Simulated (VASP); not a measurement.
# Te (Pm-3n) in VASP: further runs, part 2 of 2

VASP 6.6.1.

## 3. Relaxation of cell and atoms, PBEsol

This run uses another cell than the first one, of 28.84 Å³/atom.

INCAR reads:

```
PREC = Accurate
ENCUT = 600
EDIFF = 1E-6
ISMEAR = -1
SIGMA = 0.1
LREAL = False
LASPH = True
NELM = 60
ALGO = Normal
ISIF = 3
LWAVE = False
LCHARG = False
GGA = PS
IBRION = 2
NSW = 80
EDIFFG = -0.01
```

KPOINTS reads:

```
regular mesh
0
Gamma
  4 4 4
```

POSCAR reads:

```
Te
1.0
    6.1330711348      0.0000000000      0.0000000000
    0.0000000000      6.1330711348      0.0000000000
    0.0000000000      0.0000000000      6.1330711348
Te
8
Direct
    0.0000000000      0.0000000000      0.0000000000
    0.5000000000      0.5000000000      0.5000000000
    0.2500000000      0.0000000000      0.5000000000
    0.7500000000      0.0000000000      0.5000000000
    0.5000000000      0.2500000000      0.0000000000
    0.5000000000      0.7500000000      0.0000000000
    0.0000000000      0.5000000000      0.2500000000
    0.0000000000      0.5000000000      0.7500000000
```

Potentials or basis: VASP PAW PBE potentials, release 64 (Te).

The run is started by

```
$ cat potpaw_PBE.64/Te/POTCAR > POTCAR
$ mpirun -np 1 vasp_std > vasp.out
```

OUTCAR:

```text
PREC = Accurate
   ENCUT = 600
   EDIFF = 1E-6
   ISMEAR = -1
   LREAL = False
   LASPH = True
   NELM = 60
   ISIF = 3
   GGA = PS
   IBRION = 2
   NSW = 80
   EDIFFG = -0.01

 ion  position               nearest neighbor table
   1  0.000  0.000  0.000-   3 3.43   4 3.43   5 3.43   6 3.43   7 3.43   8 3.43   3 3.43   4 3.43
                             7 3.43   8 3.43   5 3.43   6 3.43
   2  0.500  0.500  0.500-   3 3.43   4 3.43   5 3.43   6 3.43   7 3.43   8 3.43   5 3.43   6 3.43
                             3 3.43   4 3.43   7 3.43   8 3.43
   3  0.250  0.000  0.500-   4 3.07   4 3.07   1 3.43   1 3.43   2 3.43   2 3.43
   4  0.750  0.000  0.500-   3 3.07   3 3.07   1 3.43   1 3.43   2 3.43   2 3.43
   5  0.500  0.250  0.000-   6 3.07   6 3.07   1 3.43   2 3.43   2 3.43   1 3.43
   6  0.500  0.750  0.000-   5 3.07   5 3.07   1 3.43   2 3.43   2 3.43   1 3.43
   7  0.000  0.500  0.250-   8 3.07   8 3.07   1 3.43   2 3.43   1 3.43   2 3.43
   8  0.000  0.500  0.750-   7 3.07   7 3.07   1 3.43   2 3.43   1 3.43   2 3.43

  LATTYP: Found a simple cubic cell.
 ALAT       =     6.1330711348

  Lattice vectors:

 A1 = (   6.1330711348,   0.0000000000,   0.0000000000)
 A2 = (   0.0000000000,   6.1330711348,   0.0000000000)
 A3 = (   0.0000000000,   0.0000000000,   6.1330711348)

Analysis of symmetry for initial positions (statically):
=====================================================================
 Subroutine PRICEL returns:
 Original cell was already a primitive cell.

 Routine SETGRP: Setting up the symmetry group for a
 simple cubic supercell.

 Subroutine GETGRP returns: Found 48 space group operations
 (whereof 24 operations were pure point group operations)
 out of a pool of 48 trial point group operations.

The static configuration has the point symmetry T_h .
 The point group associated with its full space group is O_h .

Analysis of symmetry for dynamics (positions and initial velocities):
=====================================================================
 Subroutine PRICEL returns:
 Original cell was already a primitive cell.

 Routine SETGRP: Setting up the symmetry group for a
 simple cubic supercell.

 Subroutine GETGRP returns: Found 48 space group operations
[... 113 lines left out ...]
   NUPDOWN=      -1.0000    fix difference up-down
   EMIN   =  10.00;   EMAX   =-10.00  energy-range for DOS
   EFERMI =   0.00;   METHOD = LEGACY
   ISMEAR =    -1;   SIGMA  =   0.10  broadening in eV -4-tet -1-fermi 0-gaus
   EFERMI_NEDOS =   21; number of points for ismear=-14 and -15
   IALGO  =     38    algorithm
   IMIX   =      4    mixing-type and parameters
     AMIX     =   0.40;   BMIX     =  1.00
     AMIX_MAG =   1.60;   BMIX_MAG =  1.00
  volume/ion in A,a.u.               =      28.84       194.60
  Fermi-wavevector in a.u.,A,eV,Ry     =   0.970087  1.833198 12.804012  0.941068
  Thomas-Fermi vector in A             =   2.100193
   LORBIT       =      0    0 simple, 1 ext, 2 COOP (PROOUT), +10 PAW based schemes
   GGA     = PS    functional components
   LHFCALC =     F    Hartree Fock is set to
   AEXX    =    0.0000 exact exchange contribution
   IVDW    =     0    specifies the selected vdW correction
   LEPSILON=     F    determine dielectric tensor
   LRPA    =     F    only Hartree local field effects (RPA)
 conjugate gradient relaxation of ions
 non-spin polarized calculation
  energy-cutoff  :      600.00
  volume of cell :      230.69
 maximum number of plane-waves:      7809
 NGX is ok and might be reduce to    50
   NGX = 25   NGY = 25   NGZ = 25

--------------------------------------- Ionic step        1  -------------------------------------------

 number of electron      47.9999993 magnetization

 Free energy of the ion-electron system (eV)
  ---------------------------------------------------
  ext. energy  EPLUGINS =         0.00000000
  ---------------------------------------------------
  free energy    TOTEN  =       -25.09177045 eV

  energy without entropy =      -24.76991983  energy(sigma->0) =      -24.93084514

------------------------ aborting loop because EDIFF is reached ----------------------------------------

  FORCE on cell =-STRESS in cart. coord.  units (eV):
  Direction    XX          YY          ZZ          XY          YZ          ZX
  --------------------------------------------------------------------------------------
  -------------------------------------------------------------------------------------
  Total       -3.3601461     -3.3601461     -3.3601461     -0.0000000      0.0000000     -0.0000000
  in kB      -23.3364470    -23.3364470    -23.3364470     -0.0000000      0.0000000     -0.0000000
  external PRESSURE =     -23.3364470 kB  Pullay stress =       0.0000000 kB
[... 71 lines left out ...]
--------------------------------------- Ionic step        3  -------------------------------------------

 number of electron      48.0000008 magnetization

 Free energy of the ion-electron system (eV)
  ---------------------------------------------------
  ext. energy  EPLUGINS =         0.00000000
  ---------------------------------------------------
  free energy    TOTEN  =       -25.16500098 eV

  energy without entropy =      -24.85412404  energy(sigma->0) =      -25.00956251

 E-fermi :   8.0400     XC(G=0): -10.3195

 val. band max:        8.0052560538   @ k =   0.5000   0.2500   0.2500
 cond. band min:       8.0580976924   @ k =   0.2500   0.2500   0.0000
 fundamental gap:      0.0528416385
 Fermi energy:         8.0399914761

 k-point     1 :       0.0000    0.0000    0.0000
  band No.  band energies     occupation
      1      -6.0819      2.00000
      2      -3.6202      2.00000
      3      -3.6202      2.00000
      4      -3.4782      2.00000
      5      -1.8691      2.00000
      6      -1.8691      2.00000
[... 344 lines left out ...]
  FREE ENERGIE OF THE ION-ELECTRON SYSTEM (eV)
  ---------------------------------------------------
  free  energy   TOTEN  =       -25.1650009766 eV

  energy  without entropy=      -24.8541240440  energy(sigma->0) =      -25.00956251

 reached required accuracy - stopping structural energy minimisation
```

It took 4.7 min on 1 thread of Intel Xeon 8259CL, shared host; peak memory 0.39 GiB.

Results:

```
Free energy                           : -25.1650 eV
Relaxed volume                        : 27.63 Å³/atom
Relaxed cell                          : a = 6.046 Å, b = 6.046 Å, c = 6.046 Å, α = 90.00°, β = 90.00°, γ = 90.00°
Space group after relaxing (to 0.1 Å) : Pm-3n (No. 223)
Energy gained by relaxing             : 9.2 meV/atom
Ionic steps                           : 3
Pressure after relaxing               : 0.0 GPa
```

Step by step:
```csv
step,energy change (eV),largest force (eV/Å),pressure (GPa),volume (Å³)
1,0.0000,0.0000,-2.33,230.69
2,-0.0583,0.0000,1.19,216.95
3,-0.0732,0.0000,0.00,221.05
```

Final structure:
```
CELL_PARAMETERS angstrom
6.04640 0.00000 0.00000
0.00000 6.04640 0.00000
0.00000 0.00000 6.04640
ATOMIC_POSITIONS crystal
Te 0.00000 0.00000 0.00000
Te 0.50000 0.50000 0.50000
Te 0.25000 0.00000 0.50000
Te 0.75000 0.00000 0.50000
Te 0.50000 0.25000 0.00000
Te 0.50000 0.75000 0.00000
Te 0.00000 0.50000 0.25000
Te 0.00000 0.50000 0.75000
```

Caveat: the highest band isn't always empty, so the run may have too few bands; the PAW data sets were made with another functional, which shifts forces and pressure a little; spin-orbit coupling is left out, which moves the levels of the heavy elements.

Checking the settings:

The output of one of the VASP runs behind these results (Te, PBEsol, 4×4×4 mesh) holds a warning:

```
Your highest band is occupied at some k-points! Unless you are
performing a calculation for an insulator or semiconductor, without
unoccupied bands, you have included TOO FEW BANDS!! Please increase
the parameter NBANDS in file INCAR to ensure that the highest band
is unoccupied at all k-points. It is always recommended to include
a few unoccupied bands to accelerate the convergence of
molecular-dynamics runs (even for insulators or semiconductors),
since the presence of unoccupied bands improves wavefunction
prediction and helps to suppress 'band-crossings'.
```

With 29 bands the highest one wasn't always empty. A run without an empty band can't tell whether further states should be occupied, and if they should, its results are off.

The run was repeated with this line in the INCAR, all else as before:

```
NBANDS = 41
```

The warning no longer appears.

|  | first run | second run |
| --- | --- | --- |
| energy per atom, σ → 0 (eV) | -3.1262 | -3.1309 |
| relaxed volume per atom (Å³) | 27.63 | 27.60 |
| relaxed length of the first cell vector (Å) | 6.046 | 6.044 |

With the change the energy per atom falls by 0.0047 eV. As far as this setting goes, the second run's values are the better ones. The other settings and the input cell are as before, and weren't tested.

Both runs used VASP 6.6.1, the later one in a build with local bug fixes that don't change this comparison. The second took 242 s on one core of an Intel Xeon Platinum 8375C, on a shared host.
